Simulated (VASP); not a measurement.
A run of VASP 6.6.1 is set up as follows.

INCAR

```
ALGO = Normal ; EDIFF = 1E-7
EDIFFG = -0.01 ; ENCUT = 500
GGA = PE ; GGA_COMPAT = F
IBRION = 2 ; ISIF = 3
ISMEAR = 0 ; LASPH = T
LCHARG = F ; LREAL = F
LWAVE = F ; NELM = 120
NELMIN = 4 ; NSW = 100
PREC = Accurate ; SIGMA = 0.1
```

Contents of KPOINTS:

```
k-points
0
Gamma
  18 18 4
```

File POSCAR:

```
Si2Ge
1.0
    2.8686108506      0.0000000000      0.0000000000
   -1.4343054253      2.4842898701      0.0000000000
    0.0000000000      0.0000000000     13.7035452353
Si Ge
4 2
Direct
    0.3333333333      0.6666666667      0.0000000000
    0.6666666667      0.3333333333      0.8454701587
    0.6666666667      0.3333333333      0.1545298413
    0.6666666667      0.3333333333      0.5000000000
    0.3333333333      0.6666666667      0.6703326603
    0.3333333333      0.6666666667      0.3296673397
```

Potentials or basis: VASP PAW PBE potentials, release 64 (Si, Ge_d).

Command:

```sh
$ cat potpaw_PBE.64/Si/POTCAR potpaw_PBE.64/Ge_d/POTCAR > POTCAR
$ mpirun -np 1 vasp_std > vasp.out
```

Estimate the space group after relaxing (to 0.1 Å).

P-6m2 (No. 187).

What does it give for the relaxed cell?

a = 2.822 Å, b = 2.822 Å, c = 14.163 Å, α = 90.00°, β = 90.00°, γ = 120.00°.

Estimate the relaxed volume.

16.27 Å³/atom.

Forces on the atoms (eV/Å):
```
Si   0.000  0.000  0.000
Si   0.000  0.000 -0.002
Si   0.000  0.000  0.002
Si   0.000  0.000  0.000
Ge   0.000  0.000  0.009
Ge   0.000  0.000 -0.009
```

Caveat: the highest band isn't always empty, so the run may have too few bands.

Time and hardware: the PBE cell relaxation behind this (6 atoms in its input) took 40 min on one MPI rank of Intel Xeon Platinum 8488C (Sapphire Rapids). The host was shared, so the time is rough.

Follow-up:

The output of the VASP run above holds a warning:

```
Your highest band is occupied at some k-points! Unless you are
performing a calculation for an insulator or semiconductor, without
unoccupied bands, you have included TOO FEW BANDS!! Please increase
the parameter NBANDS in file INCAR to ensure that the highest band
is unoccupied at all k-points. It is always recommended to include
a few unoccupied bands to accelerate the convergence of
molecular-dynamics runs (even for insulators or semiconductors),
since the presence of unoccupied bands improves wavefunction
prediction and helps to suppress 'band-crossings'.
```

With 26 bands the highest one wasn't always empty. A run without an empty band can't tell whether further states should be occupied, and if they should, its results are off.

So the calculation was run again with this line in the INCAR, all else as before:

```
NBANDS = 37
```

The warning no longer appears.

|  | first run | second run |
| --- | --- | --- |
| energy per atom, σ → 0 (eV) | -4.6079 | -4.6125 |
| relaxed volume per atom (Å³) | 16.27 | 16.24 |
| relaxed length of the first cell vector (Å) | 2.822 | 2.818 |
| relaxed length of the third cell vector (Å) | 14.163 | 14.167 |

With the change the energy per atom falls by 0.0046 eV. As far as this setting goes, the second run's values are the better ones. But the second run ends far from its input cell, whose plane waves it kept, so it should be relaxed again from there. The other settings and the input cell are as before, and weren't tested.

Both runs used VASP 6.6.1, the later one in a build with local bug fixes that don't change this comparison. The second took 33 min on one core of an Intel Xeon 6975P-C, on a shared host.
